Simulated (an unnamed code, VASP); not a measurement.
**Cross-check of ZnS2 between VASP and the unnamed code**

Wanted: the spread between two codes on one cell, functional and k mesh. The cell is taken from a series of runs on this material, whose earlier steps may have relaxed, scaled, displaced or heated it; both programs get it as it stands.

Method: plane waves, with VASP 6.6.1 beside it; G0W0 gap at LDA, in the unnamed code.

### 1. Starting point

It takes space group Pa-3 (No. 205, cubic). The conventional cell has a = 5.827 Å, b = 5.827 Å, c = 5.827 Å, α = 90.00°, β = 90.00°, γ = 90.00°. Nearest to Zn lie 6 S at 2.47 Å. S has 1 S at 2.07 Å and 3 Zn at 2.47 Å nearest. Farther neighbours and most contacts between anions are not listed.

Structure file:

```xyz
12
Lattice="5.8274 0.0000 0.0000 0.0000 5.8274 0.0000 0.0000 0.0000 5.8274" Properties=species:S:1:pos:R:3 pbc="T T T"
Zn    2.9137    2.9137    0.0000
Zn    2.9137    0.0000    2.9137
Zn    0.0000    2.9137    2.9137
Zn    0.0000    0.0000    0.0000
S     0.5968    5.2307    2.3169
S     5.2307    2.3169    0.5968
S     2.3169    0.5968    5.2307
S     3.5105    3.5105    3.5105
S     5.2307    0.5968    3.5105
S     0.5968    3.5105    5.2307
S     3.5105    5.2307    0.5968
S     2.3169    2.3169    2.3169
```

### 2. VASP: G0W0 gap, LDA

Quasiparticle shifts depend on high empty states and on the cores, so they are the hardest test of two PAW sets.

Lines of VASP's logs that name or quote its potential files are left out.

The run reads the wave functions of an earlier VASP run, which isn't shown here.

Contents of INCAR:

```
SYSTEM = ZnS2
PREC = Accurate
ENCUT = 430
ISMEAR = 0
SIGMA = 0.01
LREAL = .FALSE.
GGA = CA
NBANDS = 486
ALGO = EVGW0
NELMGW = 1
ENCUTGW = 96
NOMEGA = 64
PRECFOCK = Fast
NBANDSGW = 72
LWAVE = .FALSE.
LCHARG = .FALSE.
```

Contents of POSCAR:

```
ZnS2
1.0
    5.8274395148      0.0000000000      0.0000000000
    0.0000000000      5.8274395148      0.0000000000
    0.0000000000      0.0000000000      5.8274395148
Zn S
4 8
Direct
    0.5000000000      0.5000000000      0.0000000000
    0.5000000000      0.0000000000      0.5000000000
    0.0000000000      0.5000000000      0.5000000000
    0.0000000000      0.0000000000      0.0000000000
    0.1024092400      0.8975907600      0.3975907600
    0.8975907600      0.3975907600      0.1024092400
    0.3975907600      0.1024092400      0.8975907600
    0.6024092400      0.6024092400      0.6024092400
    0.8975907600      0.1024092400      0.6024092400
    0.1024092400      0.6024092400      0.8975907600
    0.6024092400      0.8975907600      0.1024092400
    0.3975907600      0.3975907600      0.3975907600
```

Contents of KPOINTS:

```
Automatic mesh
0
Gamma
2 2 2
0 0 0
```

Potentials, in the order of the species: Zn_sv_GW and S_GW (LDA family, release 64).

Started as:

```console
$ export OMP_NUM_THREADS=3
$ mpirun -np 1 vasp_std
```

Numbers of over 12 decimals in the logs are rounded to 6 here.

What it wrote:

```text
[banner, memory and clock lines left out]
running    1 mpi-ranks, on    1 nodes
 distrk:  each k-point on    1 cores,    1 groups
 distr:  one band on    1 cores,    1 groups
 Offloading initialized ...    1 GPUs detected
 POSCAR found type information on POSCAR ZnS
 POSCAR found :  2 types and      12 ions
|                                                                             |
|           W    W    AA    RRRRR   N    N  II  N    N   GGGG   !!!           |
|           W    W   A  A   R    R  NN   N  II  NN   N  G    G  !!!           |
|           W    W  A    A  R    R  N N  N  II  N N  N  G       !!!           |
|           W WW W  AAAAAA  RRRRR   N  N N  II  N  N N  G  GGG   !            |
|           WW  WW  A    A  R   R   N   NN  II  N   NN  G    G                |
|           W    W  A    A  R    R  N    N  II  N    N   GGGG   !!!           |
|                                                                             |
|     The default for ENCUTGWSOFT is different in this version of VASP.       |
|     please manually set ENCUTGWSOFT =96 in the INCAR file.                  |
|                                                                             |

 LDA part: xc-table for (Slater(with rela. corr.)+CA(PZ))
 , standard interpolation
 found WAVECAR, reading the header
 POSCAR, INCAR and KPOINTS ok, starting setup
 FFT: planning ... GRIDC
 FFT: planning ... GRID_SOFT
 FFT: planning ... GRID
 reading WAVECAR
 the WAVECAR file was read successfully
 initial charge from wavefunction

 The Fermi energy was updated, please check that it is located mid-gap
 values below the HOMO (VB) or above the LUMO (CB) will cause erroneous energies
 E-fermi :   7.0189

 calculate exact exchange contribution
 the WAVEDER file was read successfully
|                                                                             |
|           W    W    AA    RRRRR   N    N  II  N    N   GGGG   !!!           |
|           W    W   A  A   R    R  NN   N  II  NN   N  G    G  !!!           |
|           W    W  A    A  R    R  N N  N  II  N N  N  G       !!!           |
|           W WW W  AAAAAA  RRRRR   N  N N  II  N  N N  G  GGG   !            |
|           WW  WW  A    A  R   R   N   NN  II  N   NN  G    G                |
|           W    W  A    A  R    R  N    N  II  N    N   GGGG   !!!           |
|                                                                             |
|     Automatic setting of frequency mesh for GW failed. Frequency mesh       |
|     properly not suitable for determining QP energies. Consider             |
|     increasing number of kpoints.                                           |
|                                                                             |

energies w=
    0.000    0.000    1.319    0.000    2.636    0.000    3.947    0.000
    5.250    0.000    6.543    0.000    7.824    0.000    9.092    0.000
   10.344    0.000   11.581    0.000   12.802    0.000   14.006    0.000
   15.195    0.000   16.368    0.000   17.527    0.000   18.672    0.000
   19.804    0.000   20.926    0.000   22.038    0.000   23.143    0.000
   24.242    0.000   25.337    0.000   26.431    0.000   27.525    0.000
   28.622    0.000   29.724    0.000   30.834    0.000   31.954    0.000
   33.088    0.000   34.239    0.000   35.409    0.000   36.603    0.000
   37.824    0.000   39.078    0.000   40.367    0.000   41.698    0.000
   43.076    0.000   44.507    0.000   46.000    0.000   47.561    0.000
   49.200    0.000   50.927    0.000   52.755    0.000   54.698    0.000
   56.771    0.000   58.994    0.000   61.388    0.000   63.981    0.000
   66.805    0.000   69.897    0.000   73.306    0.000   77.087    0.000
   81.314    0.000   86.077    0.000   91.491    0.000   97.707    0.000
  104.922    0.000  113.406    0.000  123.527    0.000  135.810    0.000
  151.029    0.000  170.369    0.000  195.742    0.000  230.452    0.000
 responsefunction array rank=     437
 LDA part: xc-table for (Slater(with rela. corr.)+CA(PZ))
 , standard interpolation

 allocating  64 responsefunctions rank=   437
 shmem allocating  64 responsefunctions rank=   437
 response function shared by NCSHMEM nodes    1
 Doing            64  frequencies on each core in blocks of            64
NQ=   1    0.0000    0.0000    0.0000,
|.........|.........|.........|.........|.........|.........|.........|.........
 performed        712000 updates of chi_q(r,r)
 total number of BLAS operations       1087.86 Gflops
NQ=   2    0.5000    0.0000    0.0000,
|.........|.........|.........|.........|.........|.........|.........|.........
 performed       1704000 updates of chi_q(r,r)
 total number of BLAS operations       2474.47 Gflops
NQ=   3    0.5000    0.5000    0.0000,
|.........|.........|.........|.........|.........|.........|.........|.........
 performed       2696000 updates of chi_q(r,r)
 total number of BLAS operations       3928.22 Gflops
NQ=   4    0.5000    0.5000    0.5000,
|.........|.........|.........|.........|.........|.........|.........|.........
 performed       3408000 updates of chi_q(r,r)
 total number of BLAS operations       4991.32 Gflops
 resolving degeneracies of screened two electron integrals

 calculate QP shifts <psi_nk| G(iteration)W_0 |psi_nk>: iteration 1
 entering main loop
```

Parts of OUTCAR (step 2):

```text
ion  position               nearest neighbor table
   1  0.500  0.500  0.000-   6 2.47   7 2.47   8 2.47  10 2.47  11 2.47  12 2.47
   2  0.500  0.000  0.500-   5 2.47   7 2.47   8 2.47   9 2.47  11 2.47  12 2.47
   3  0.000  0.500  0.500-   5 2.47   6 2.47   8 2.47   9 2.47  10 2.47  12 2.47
   4  0.000  0.000  0.000-   5 2.47   6 2.47   7 2.47   9 2.47  10 2.47  11 2.47
   5  0.102  0.898  0.398-   9 2.07   3 2.47   4 2.47   2 2.47
   6  0.898  0.398  0.102-  10 2.07   3 2.47   4 2.47   1 2.47
   7  0.398  0.102  0.898-  11 2.07   2 2.47   4 2.47   1 2.47
   8  0.602  0.602  0.602-  12 2.07   2 2.47   3 2.47   1 2.47
   9  0.898  0.102  0.602-   5 2.07   3 2.47   4 2.47   2 2.47
  10  0.102  0.602  0.898-   6 2.07   3 2.47   4 2.47   1 2.47
  11  0.602  0.898  0.102-   7 2.07   2 2.47   4 2.47   1 2.47
  12  0.398  0.398  0.398-   8 2.07   2 2.47   3 2.47   1 2.47

  LATTYP: Found a simple cubic cell.
 ALAT       =     5.8274395148

 Subroutine GETGRP returns: Found 24 space group operations
 (whereof  6 operations were pure point group operations)

The static configuration has the point symmetry S_6 .
 The point group associated with its full space group is T_h .

 Found      4 irreducible k-points:

   k-points           NKPTS =      4   k-points in BZ     NKDIM =      8   number of bands    NBANDS=    486

   dimension x,y,z NGX =    40 NGY =   40 NGZ =   40
   dimension x,y,z NGXF=    80 NGYF=   80 NGZF=   80

   ENCUT  =  430.0 eV  31.60 Ry    5.62 a.u.   9.85  9.85  9.85*2*pi/ulx,y,z

   NELECT =     128.0000    total number of electrons

  energy-cutoff  :      430.00
  volume of cell :      197.89
      direct lattice vectors                 reciprocal lattice vectors
     5.827439515  0.000000000  0.000000000     0.171601953  0.000000000  0.000000000
     0.000000000  5.827439515  0.000000000     0.000000000  0.171601953  0.000000000
     0.000000000  0.000000000  5.827439515     0.000000000  0.000000000  0.171601953

 k-points in reciprocal lattice and weights: Automatic mesh
   0.00000000  0.00000000  0.00000000       0.125
   0.50000000  0.00000000  0.00000000       0.375
   0.50000000  0.50000000  0.00000000       0.375
   0.50000000  0.50000000  0.50000000       0.125

 E-fermi :   7.0189

 QP shifts <psi_nk| G(iteration)W_0 |psi_nk>: iteration 1
 for sc-GW calculations column KS-energies equals QP-energies in previous step
 and V_xc(KS)=  KS-energies - (<T + V_ion + V_H > + <T+V_H+V_ion>^1  + <V_x>^1)
 k-point   1 :       0.0000    0.0000    0.0000
  band No.  KS-energies  QP-energies   sigma(KS)   V_xc(KS)     V^pw_x(r,r')   Z            occupation Imag(sigma)
    ...
     61       5.5441       5.0373     -16.3994     -15.7517     -18.7267       0.7824       2.0000       0.3695
     62       5.5441       5.0373     -16.3994     -15.7517     -18.7267       0.7824       2.0000       0.3695
     63       6.3584       5.9119     -16.7197     -16.1484     -18.9677       0.7816       2.0000       0.3477
     64       6.3584       5.9119     -16.7197     -16.1484     -18.9677       0.7816       2.0000       0.3477
     65       7.6794       8.5934     -10.9350     -12.0975      -6.9840       0.7862       0.0000      -0.4270
     66       8.9172       9.9982     -12.4644     -13.8297      -8.2153       0.7918       0.0000      -0.4282
     67       9.0904      10.1664     -12.1568     -13.5402      -7.8326       0.7777       0.0000      -0.5221
     68       9.0904      10.1664     -12.1568     -13.5402      -7.8326       0.7777       0.0000      -0.5221
    ...

 k-point   2 :       0.5000    0.0000    0.0000
  band No.  KS-energies  QP-energies   sigma(KS)   V_xc(KS)     V^pw_x(r,r')   Z            occupation Imag(sigma)
    ...
     61       4.4967       4.0008     -16.1605     -15.5233     -18.6902       0.7782       2.0000       0.4217
     62       4.4967       4.0008     -16.1605     -15.5233     -18.6902       0.7782       2.0000       0.4217
     63       6.1145       5.6951     -16.1957     -15.6596     -18.3408       0.7823       2.0000       0.3447
     64       6.1145       5.6951     -16.1957     -15.6596     -18.3408       0.7823       2.0000       0.3447
     65       8.0885       8.9914     -11.7827     -12.9289      -7.8687       0.7876       0.0000      -0.4271
     66       8.0885       8.9914     -11.7827     -12.9289      -7.8687       0.7876       0.0000      -0.4271
     67       8.1449       9.0646     -11.9728     -13.1416      -8.0460       0.7869       0.0000      -0.4283
     68       8.1449       9.0646     -11.9728     -13.1416      -8.0460       0.7869       0.0000      -0.4283
    ...

 k-point   3 :       0.5000    0.5000    0.0000
  band No.  KS-energies  QP-energies   sigma(KS)   V_xc(KS)     V^pw_x(r,r')   Z            occupation Imag(sigma)
    ...
     61       4.5991       4.0978     -15.9095     -15.2664     -18.3565       0.7796       2.0000       0.4125
     62       4.5991       4.0978     -15.9095     -15.2664     -18.3565       0.7796       2.0000       0.4125
     63       4.5991       4.0978     -15.9095     -15.2664     -18.3565       0.7796       2.0000       0.4125
     64       4.5991       4.0978     -15.9095     -15.2664     -18.3565       0.7796       2.0000       0.4125
     65       7.9828       8.8855     -11.8112     -12.9537      -7.9431       0.7901       0.0000      -0.4106
     66       7.9828       8.8855     -11.8112     -12.9537      -7.9431       0.7901       0.0000      -0.4106
     67       7.9828       8.8855     -11.8112     -12.9537      -7.9431       0.7901       0.0000      -0.4106
     68       7.9828       8.8855     -11.8112     -12.9537      -7.9431       0.7901       0.0000      -0.4106
    ...

 k-point   4 :       0.5000    0.5000    0.5000
  band No.  KS-energies  QP-energies   sigma(KS)   V_xc(KS)     V^pw_x(r,r')   Z            occupation Imag(sigma)
    ...
     61       3.7456       3.0599     -17.4398     -16.5515     -20.6058       0.7720       2.0000       0.4896
     62       3.7456       3.0599     -17.4398     -16.5515     -20.6058       0.7720       2.0000       0.4896
     63       3.7456       3.0599     -17.4398     -16.5515     -20.6058       0.7720       2.0000       0.4896
     64       3.7456       3.0599     -17.4398     -16.5515     -20.6058       0.7720       2.0000       0.4896
     65       8.0743       8.9883     -11.9612     -13.1133      -8.1098       0.7933       0.0000      -0.4068
     66       8.0743       8.9883     -11.9612     -13.1133      -8.1098       0.7933       0.0000      -0.4068
     67       8.0743       8.9883     -11.9612     -13.1133      -8.1098       0.7933       0.0000      -0.4068
     68       8.0743       8.9883     -11.9612     -13.1133      -8.1098       0.7933       0.0000      -0.4068
    ...
```

### Going back to the frequency grid

The log of VASP's run of step 2 holds a warning that should have been acted on:

```text
 -----------------------------------------------------------------------------
|                                                                             |
|           W    W    AA    RRRRR   N    N  II  N    N   GGGG   !!!           |
|           W    W   A  A   R    R  NN   N  II  NN   N  G    G  !!!           |
|           W    W  A    A  R    R  N N  N  II  N N  N  G       !!!           |
|           W WW W  AAAAAA  RRRRR   N  N N  II  N  N N  G  GGG   !            |
|           WW  WW  A    A  R   R   N   NN  II  N   NN  G    G                |
|           W    W  A    A  R    R  N    N  II  N    N   GGGG   !!!           |
|                                                                             |
|     Automatic setting of frequency mesh for GW failed. Frequency mesh       |
|     properly not suitable for determining QP energies. Consider             |
|     increasing number of kpoints.                                           |
|                                                                             |
 -----------------------------------------------------------------------------
```

NOMEGA = 64 has to cover frequencies up to 230 eV, and near 10 eV its points are 1.25 eV apart. Its first step, 1.32 eV, is too large beside a starting gap of 1.32 eV. The warning suggests more k points, but the grid itself can be refined on the same mesh. Unless CSHIFT is set, fewer frequencies also mean a wider broadening of the response, and a wide broadening shifts the quasiparticle levels.

The rerun takes more frequencies, sets the end of the grid's dense part (OMEGAMAX), and fixes CSHIFT so that grid and broadening can be tested one at a time. After a fresh ground state and empty bands, the GW step runs with these changes:

```diff
-NOMEGA = 64
+NOMEGA = 384
+MAXMEM = 1400
+OMEGAMAX = 30
+CSHIFT = 0.2
```

MAXMEM only caps each rank's memory. Started by `mpirun -np 27 vasp_std`, it gives these band edges in OUTCAR:

```text
 k-point   1 :       0.0000    0.0000    0.0000
  band No.  KS-energies  QP-energies   sigma(KS)   V_xc(KS)     V^pw_x(r,r')   Z            occupation Imag(sigma)
    ...
     64       6.3584       6.0390     -16.5706     -16.1484     -18.9677       0.7565       2.0000       0.0320
     65       7.6794       8.3665     -11.1894     -12.0975      -6.9840       0.7565       0.0000      -0.0465
```

All runs of the test:

| run | NOMEGA | OMEGAMAX (eV) | CSHIFT (eV) | spacing near 10 eV (eV) | grid warning | gap (eV) |
| --- | --- | --- | --- | --- | --- | --- |
| first run | 64 | default | default | 1.25 | yes | 2.682 |
| the same again | 64 | default | default | 1.25 | yes | 2.682 |
| test | 192 | 30 | 0.4 | 0.30 | no | 2.343 |
| test | 192 | 30 | 0.2 | 0.30 | no | 2.328 |
| rerun | 384 | 30 | 0.2 | 0.15 | no | 2.328 |

Doubling the grid from 192 to 384 points moves the gap by 1 meV, and the warning is gone. Halving the broadening from 0.4 to 0.2 eV moves it by 15 meV. The rerun is thus converged in the frequency integration to about 0.02 eV. Differences are taken before rounding. The first run was on 1 × NVIDIA H100 80GB HBM3 (shared with other runs) with 1 MPI rank × 3 threads of AMD EPYC 7R13 (Zen 3), shared host. The new runs used another build of VASP 6.6.1, on 27 MPI ranks of AMD EPYC (Zen 4) in a virtual machine, shared host.

The quasiparticle gap on this mesh is 2.33 eV, not 2.68 eV: the first grid put it 0.35 eV (15 %) too high. Any other number that rests on VASP's first quasiparticle levels is still that of the coarse grid. The reruns keep the bands, response cutoff and k mesh of the first, so they say nothing about convergence in those.

(Part 1 of 2 ends here.)

[Lines on the potential files, build, host, timing and source positions are cut from VASP's logs without a mark.]

[Logs are printed without paths, hosts, clocks, repeated set-up lines and the standing remarks that a program may print on its own settings, such as how far it seeks lower states.]

[Hosts, paths, dates, database ids (printed as entryN), source tags and the programs' standing remarks are cut or masked in the printed files.]
